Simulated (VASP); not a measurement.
# MgCdS4 (P4/mmm) in VASP: a series of runs

Runs on MgCdS4. Level: PBE. Tasks: single point.

All numbers are computed with VASP 6.6.1; they aren't measurements. Logs are shortened: lines on timing, memory, paths and dates and some standing lists are left out, and cuts for length are marked.

## (1) The cell of the first run

It takes space group P4/mmm (No. 123, tetragonal). Conventional cell: a = 6.041 Å, b = 6.041 Å, c = 3.804 Å, α = 90.00°, β = 90.00°, γ = 90.00°. Mg (site symmetry 4/mmm) has 8 S at 2.75 Å within 3.6 Å. Within 4.9 Å of Cd (site symmetry 4/mmm) lie 16 S at 3.72 Å and 2 Cd at 3.80 Å and 4 Mg at 4.27 Å. S (site symmetry m2m) has 1 S at 2.08 Å and 2 Mg at 2.75 Å within 2.8 Å.

## (2) Single point, PBE

File INCAR:

```
PREC = Accurate
ENCUT = 520
EDIFF = 1E-6
ISMEAR = 0
SIGMA = 0.1
LREAL = F
LASPH = T
NELM = 60
ALGO = Normal
ISIF = 2
LWAVE = F
LCHARG = F
GGA = PE
NBANDS = 28
```

File KPOINTS:

```
Automatic mesh
0
Gamma
  4 4 4
```

File POSCAR:

```
MgCdS4
1.0
    6.0412136385      0.0000000000      0.0000000000
    0.0000000000      6.0412136385      0.0000000000
    0.0000000000      0.0000000000      3.8041313563
Mg Cd S
1 1 4
Direct
    0.0000000000      0.0000000000      0.5000000000
    0.5000000000      0.5000000000      0.5000000000
    0.6719086736      0.0000000000      0.0000000000
    0.3280913264      0.0000000000      0.0000000000
    0.0000000000      0.3280913264      0.0000000000
    0.0000000000      0.6719086736      0.0000000000
```

Potentials or basis: VASP PAW PBE potentials, release 64 (Mg, Cd, S).

Command:

```bash
cat potpaw_PBE.64/Mg/POTCAR potpaw_PBE.64/Cd/POTCAR potpaw_PBE.64/S/POTCAR > POTCAR
mpirun -np 1 vasp_std > vasp.out
```

OUTCAR:

```text
PREC = Accurate
   ENCUT = 520
   EDIFF = 1E-6
   ISMEAR = 0
   LREAL = F
   LASPH = T
   NELM = 60
   ISIF = 2
   GGA = PE

 ion  position               nearest neighbor table
   1  0.000  0.000  0.500-   3 2.75   4 2.75   5 2.75   6 2.75   3 2.75   4 2.75   5 2.75   6 2.75

   2  0.500  0.500  0.500-
   3  0.672  0.000  0.000-   4 2.08   1 2.75   1 2.75
   4  0.328  0.000  0.000-   3 2.08   1 2.75   1 2.75
   5  0.000  0.328  0.000-   6 2.08   1 2.75   1 2.75
   6  0.000  0.672  0.000-   5 2.08   1 2.75   1 2.75

  LATTYP: Found a simple tetragonal cell.
 ALAT       =     6.0412136385
 C/A-ratio  =     0.6296965451

  Lattice vectors:

 A1 = (   6.0412136385,   0.0000000000,   0.0000000000)
 A2 = (   0.0000000000,   6.0412136385,   0.0000000000)
 A3 = (   0.0000000000,   0.0000000000,   3.8041313563)

Analysis of symmetry for initial positions (statically):
=====================================================================
 Subroutine PRICEL returns:
 Original cell was already a primitive cell.

 Routine SETGRP: Setting up the symmetry group for a
 simple tetragonal supercell.

 Subroutine GETGRP returns: Found 16 space group operations
 (whereof 16 operations were pure point group operations)
 out of a pool of 16 trial point group operations.

The static configuration has the point symmetry D_4h.

Analysis of symmetry for dynamics (positions and initial velocities):
=====================================================================
 Subroutine PRICEL returns:
 Original cell was already a primitive cell.

 Routine SETGRP: Setting up the symmetry group for a
 simple tetragonal supercell.

 Subroutine GETGRP returns: Found 16 space group operations
 (whereof 16 operations were pure point group operations)
 out of a pool of 16 trial point group operations.

The dynamic configuration has the point symmetry D_4h.

 Subroutine INISYM returns: Found 16 space group operations
 (whereof 16 operations are pure point group operations),
 and found     1 'primitive' translations

----------------------------------------------------------------------------------------

                                     Primitive cell

  volume of cell :     138.8366

  direct lattice vectors                    reciprocal lattice vectors
     6.041213639  0.000000000  0.000000000     0.165529653  0.000000000  0.000000000
     0.000000000  6.041213639  0.000000000     0.000000000  0.165529653  0.000000000
     0.000000000  0.000000000  3.804131356     0.000000000  0.000000000  0.262872100

  length of vectors
     6.041213639  6.041213639  3.804131356     0.165529653  0.165529653  0.262872100

  position of ions in fractional coordinates (direct lattice)
     0.000000000  0.000000000  0.500000000
     0.500000000  0.500000000  0.500000000
     0.671908674  0.000000000  0.000000000
     0.328091326  0.000000000  0.000000000
     0.000000000  0.328091326  0.000000000
     0.000000000  0.671908674  0.000000000

  ion indices of the primitive-cell ions
   primitive index   ion index
                 1           1
                 2           2
                 3           3
                 4           4
                 5           5
                 6           6

----------------------------------------------------------------------------------------

 KPOINTS: Automatic mesh

Automatic generation of k-mesh.
 Grid dimensions read from file:
 generate k-points for:    4    4    4

 Generating k-lattice:

  Cartesian coordinates                     Fractional coordinates (reciprocal lattice)
     0.041382413  0.000000000  0.000000000     0.250000000  0.000000000  0.000000000
     0.000000000  0.041382413  0.000000000     0.000000000  0.250000000  0.000000000
     0.000000000  0.000000000  0.065718025     0.000000000  0.000000000  0.250000000

  Length of vectors
     0.041382413  0.041382413  0.065718025

  Shift w.r.t. Gamma in fractional coordinates (k-lattice)
     0.000000000  0.000000000  0.000000000

 Subroutine IBZKPT returns following result:
 ===========================================

 Found     18 irreducible k-points:

 Following reciprocal coordinates:
            Coordinates               Weight
  0.000000  0.000000  0.000000      1.000000
  0.250000  0.000000  0.000000      4.000000
  0.500000  0.000000  0.000000      2.000000
  0.250000  0.250000  0.000000      4.000000
  0.500000  0.250000  0.000000      4.000000
  0.500000  0.500000  0.000000      1.000000
[... 10 lines left out ...]
  0.500000  0.250000  0.500000      4.000000
  0.500000  0.500000  0.500000      1.000000
   k-points           NKPTS =     18   k-points in BZ     NKDIM =     18   number of bands    NBANDS=     28
   number of dos      NEDOS =    301   number of ions     NIONS =      6
   total plane-waves  NPLWV =  64512
   dimension x,y,z NGX =    48 NGY =   48 NGZ =   28
   dimension x,y,z NGXF=    96 NGYF=   96 NGZF=   56
   ions per type =               1   1   4
   NGX,Y,Z   is equivalent  to a cutoff of  13.21, 13.21, 12.24 a.u.
   NGXF,Y,Z  is equivalent  to a cutoff of  26.42, 26.42, 24.47 a.u.
 SYSTEM =  unknown system
   PREC   = accura    normal or accurate (medium, high low for compatibility)
   ISTART =      0    job   : 0-new  1-cont  2-samecut
   ICHARG =      2    charge: 1-file 2-atom 10-const
   ISPIN  =      1    spin polarized calculation?
   LNONCOLLINEAR =      F non collinear calculations
   LSORBIT =      F    spin-orbit coupling
   LASPH  =      T    aspherical Exc in radial PAW
   ENCUT  =  520.0 eV  38.22 Ry    6.18 a.u.  11.23 11.23  7.07*2*pi/ulx,y,z
   NELM   =     60;   NELMIN=  2; NELMDL= -5     # of ELM steps
   EDIFF  = 0.1E-05   stopping-criterion for ELM
   LREAL  =      F    real-space projection
   EDIFFG = 0.1E-04   stopping-criterion for IOM
   NSW    =      0    number of steps for IOM
   IBRION =     -1    ionic relax: 0-MD 1-quasi-New 2-CG
   NFREE  =      0    steps in history (QN), initial steepest desc. (CG)
   ISIF   =      2    stress and relaxation
   ISYM   =      2    0-nonsym 1-usesym 2-fastsym
   POTIM  = 0.5000    time-step for ionic-motion
   TEBEG  =    0.0;   TEEND  =   0.0 temperature during run
   PSTRESS=    0.0 pullay stress
   NELECT =      38.0000    total number of electrons
   NUPDOWN=      -1.0000    fix difference up-down
   EMIN   =  10.00;   EMAX   =-10.00  energy-range for DOS
   EFERMI =   0.00;   METHOD = LEGACY
   ISMEAR =     0;   SIGMA  =   0.10  broadening in eV -4-tet -1-fermi 0-gaus
   EFERMI_NEDOS =   21; number of points for ismear=-14 and -15
   IALGO  =     38    algorithm
   IMIX   =      4    mixing-type and parameters
     AMIX     =   0.40;   BMIX     =  1.00
     AMIX_MAG =   1.60;   BMIX_MAG =  1.00
  volume/ion in A,a.u.               =      23.14       156.15
  Fermi-wavevector in a.u.,A,eV,Ry     =   1.062922  2.008631 15.371906  1.129803
  Thomas-Fermi vector in A             =   2.198389
   LORBIT       =      0    0 simple, 1 ext, 2 COOP (PROOUT), +10 PAW based schemes
   GGA     = PE    functional components
   LHFCALC =     F    Hartree Fock is set to
   AEXX    =    0.0000 exact exchange contribution
   IVDW    =     0    specifies the selected vdW correction
   LEPSILON=     F    determine dielectric tensor
   LRPA    =     F    only Hartree local field effects (RPA)
 non-spin polarized calculation
 Gauss-broadening in eV      SIGMA  =   0.10
  energy-cutoff  :      520.00
  volume of cell :      138.84
 maximum number of plane-waves:      3776
 NGX is ok and might be reduce to    48
   NGX = 23   NGY = 23   NGZ = 15

 number of electron      37.9999992 magnetization

 Free energy of the ion-electron system (eV)
  ---------------------------------------------------
  ext. energy  EPLUGINS =         0.00000000
  ---------------------------------------------------
  free energy    TOTEN  =       -18.55650000 eV

  energy without entropy =      -18.54038665  energy(sigma->0) =      -18.54844332

 E-fermi :   3.0536     XC(G=0):  -9.0910

 val. band max:        3.0474602814   @ k =   0.5000   0.2500   0.5000
 cond. band min:       3.0661125211   @ k =   0.5000   0.0000   0.2500
 fundamental gap:      0.0186522397
 Fermi energy:         3.0535655421

 k-point     1 :       0.0000    0.0000    0.0000
  band No.  band energies     occupation
      1     -12.5638      2.00000
      2     -11.4744      2.00000
      3      -8.3721      2.00000
      4      -8.3721      2.00000
      5      -4.8410      2.00000
      6      -4.4588      2.00000
[... 20 lines left out ...]
     27       8.4823      0.00000
     28       9.1084      0.00000

 k-point     2 :       0.2500    0.0000    0.0000
  band No.  band energies     occupation
      1     -12.4329      2.00000
      2     -11.6516      2.00000
      3      -8.4719      2.00000
      4      -8.3656      2.00000
      5      -4.4632      2.00000
      6      -4.3633      2.00000
[... 20 lines left out ...]
     27       9.0223      0.00000
     28       9.5839      0.00000

 k-point     3 :       0.5000    0.0000    0.0000
  band No.  band energies     occupation
      1     -12.1682      2.00000
      2     -11.9629      2.00000
      3      -8.5520      2.00000
      4      -8.3591      2.00000
      5      -4.4609      2.00000
      6      -4.3702      2.00000
[... 20 lines left out ...]
     27       9.1037      0.00000
     28       9.9957      0.00000

 k-point     4 :       0.2500    0.2500    0.0000
  band No.  band energies     occupation
      1     -12.3132      2.00000
      2     -11.7433      2.00000
      3      -9.1899      2.00000
      4      -7.6291      2.00000
      5      -4.4613      2.00000
      6      -4.3634      2.00000
[... 392 lines left out ...]
     27       9.4852      0.00000
     28      10.0835      0.00000

 k-point    17 :       0.5000    0.2500    0.5000
  band No.  band energies     occupation
      1     -11.8547      2.00000
      2     -11.7589      2.00000
      3      -9.1630      2.00000
      4      -7.0711      2.00000
      5      -4.4120      2.00000
      6      -4.3802      2.00000
[... 20 lines left out ...]
     27       8.6673      0.00000
     28      10.0827      0.00000

 k-point    18 :       0.5000    0.5000    0.5000
  band No.  band energies     occupation
      1     -11.7582      2.00000
      2     -11.7582      2.00000
      3      -9.5842      2.00000
      4      -6.5233      2.00000
      5      -4.3806      2.00000
      6      -4.3806      2.00000
[... 20 lines left out ...]
     27       8.5498      0.00000
     28       8.5498      0.00000

------------------------ aborting loop because EDIFF is reached ----------------------------------------

  FORCE on cell =-STRESS in cart. coord.  units (eV):
  Direction    XX          YY          ZZ          XY          YZ          ZX
  --------------------------------------------------------------------------------------
  -------------------------------------------------------------------------------------
  Total       -0.2414319     -0.2414319     -0.1474117      0.0000000      0.0000000     -0.0000000
  in kB       -2.7861302     -2.7861302     -1.7011341      0.0000000      0.0000000     -0.0000000
  external PRESSURE =      -2.4244649 kB  Pullay stress =       0.0000000 kB

 VOLUME and BASIS-vectors are now :
 -----------------------------------------------------------------------------
  energy-cutoff  :      520.00
  volume of cell :      138.84
      direct lattice vectors                 reciprocal lattice vectors
     6.041213639  0.000000000  0.000000000     0.165529653  0.000000000  0.000000000
     0.000000000  6.041213639  0.000000000     0.000000000  0.165529653  0.000000000
     0.000000000  0.000000000  3.804131356     0.000000000  0.000000000  0.262872100

 POSITION                                       TOTAL-FORCE (eV/Angst)
 -----------------------------------------------------------------------------------
      0.00000      0.00000      1.90207        -0.000000      0.000000      0.000000
      3.02061      3.02061      1.90207        -0.000000      0.000000      0.000000
      4.05914      0.00000      0.00000        -0.076678     -0.000000      0.000000
      1.98207      0.00000      0.00000         0.076678     -0.000000     -0.000000
      0.00000      1.98207      0.00000         0.000000      0.076678     -0.000000
      0.00000      4.05914      0.00000        -0.000000     -0.076678     -0.000000
 -----------------------------------------------------------------------------------
    total drift:                                0.000000     -0.000000     -0.000000

  FREE ENERGIE OF THE ION-ELECTRON SYSTEM (eV)
  ---------------------------------------------------
  free  energy   TOTEN  =       -18.5564999962 eV

  energy  without entropy=      -18.5403866499  energy(sigma->0) =      -18.54844332
```

Wall time 21 s (1 thread of Intel Xeon 6975P-C (Granite Rapids), shared host); peak memory 0.26 GiB.

What came out:

* Free energy: -18.5565 eV
* Pressure: -0.2 GPa
* Largest force: 0.077 eV/Å
* Band gap on the k mesh: zero (band 19 reaches 3.25 eV, above the bottom of band 20 at 2.66 eV)

Forces on the atoms (eV/Å):
```
Mg   0.000  0.000  0.000
Cd   0.000  0.000  0.000
S   -0.077  0.000  0.000
S    0.077  0.000  0.000
S    0.000  0.077  0.000
S    0.000 -0.077  0.000
```

Caveat: the k points lie up to 0.41 Å⁻¹ apart.

## (3) Single point, PBE

This run uses another cell than the first one, of 25.89 Å³/atom, 1.119 times its volume.

File INCAR:

```
PREC = Accurate
ENCUT = 520
EDIFF = 1E-7
ISMEAR = 0
SIGMA = 0.1
LREAL = False
LASPH = True
NELM = 100
ALGO = Normal
ISIF = 2
LWAVE = False
LCHARG = False
GGA = PE
NBANDS = 28
```

File KPOINTS:

```
regular mesh
0
Gamma
  4 4 4
```

File POSCAR:

```
MgCdS4
1.0
    5.9642590300      0.0000000000      0.0000000000
    0.0000000000      5.9642590300      0.0000000000
    0.0000000000      0.0000000000      4.3668123100
Mg Cd S
1 1 4
Direct
    0.0000000000      0.0000000000      0.5000000000
    0.5000000000      0.5000000000      0.5000000000
    0.6596910700      0.0000000000      0.0000000000
    0.3403089300      0.0000000000      0.0000000000
    0.0000000000      0.3403089300      0.0000000000
    0.0000000000      0.6596910700      0.0000000000
```

Potentials or basis: VASP PAW PBE potentials, release 64 (Mg, Cd, S).

Command:

```bash
cat potpaw_PBE.64/Mg/POTCAR potpaw_PBE.64/Cd/POTCAR potpaw_PBE.64/S/POTCAR > POTCAR
mpirun -np 1 vasp_std > vasp.out
```

Run time: 27 s. Hardware: 1 thread of Intel Xeon 6975P-C (Granite Rapids), shared host; peak memory 0.29 GiB.

It converged, with:

```
Free energy            : -17.8590 eV
Pressure               : 1.2 GPa
Largest force          : 2.352 eV/Å
Band gap on the k mesh : zero (band 19 reaches 2.55 eV, above the bottom of band 20 at 2.36 eV)
```

Forces in eV/Å, atoms in the order of the input:
```
Mg   0.000  0.000  0.000
Cd   0.000  0.000  0.000
S    2.352  0.000  0.000
S   -2.352  0.000  0.000
S    0.000 -2.352  0.000
S    0.000  2.352  0.000
```

Stress tensor (GPa, compression positive):
```
 3.92  0.00  0.00
 0.00  3.92  0.00
 0.00  0.00 -4.37
```

Levels at points of the mesh, in eV from the Fermi level:
```csv
k point,band 16,band 17,band 18,band 19,band 20,band 21,band 22,band 23
"(0.00, 0.00, 0.00)",-2.69,-1.79,-0.75,-0.75,1.21,2.02,3.51,3.51
"(0.50, 0.00, 0.00)",-0.85,-0.77,-0.75,-0.52,-0.05,0.71,1.93,3.90
"(0.50, 0.50, 0.00)",-2.10,-0.54,-0.34,-0.04,-0.04,0.41,2.23,2.30
"(0.00, 0.00, 0.50)",-2.57,-1.90,-1.90,-0.07,1.11,1.90,2.05,3.75
"(0.50, 0.00, 0.50)",-2.08,-1.80,-0.42,-0.33,0.03,2.58,2.93,2.98
"(0.50, 0.50, 0.50)",-2.83,-0.99,-0.21,0.13,0.13,0.35,3.78,4.03
```

Caveat: forces of over 1 eV/Å act on the atoms, so gaps and moduli don't describe the material at rest.

[end of part 1 of 3]

The «fundamental gap» in VASP's log is the distance between the sampled levels on either side of the Fermi energy, which even a metal has on a finite mesh.
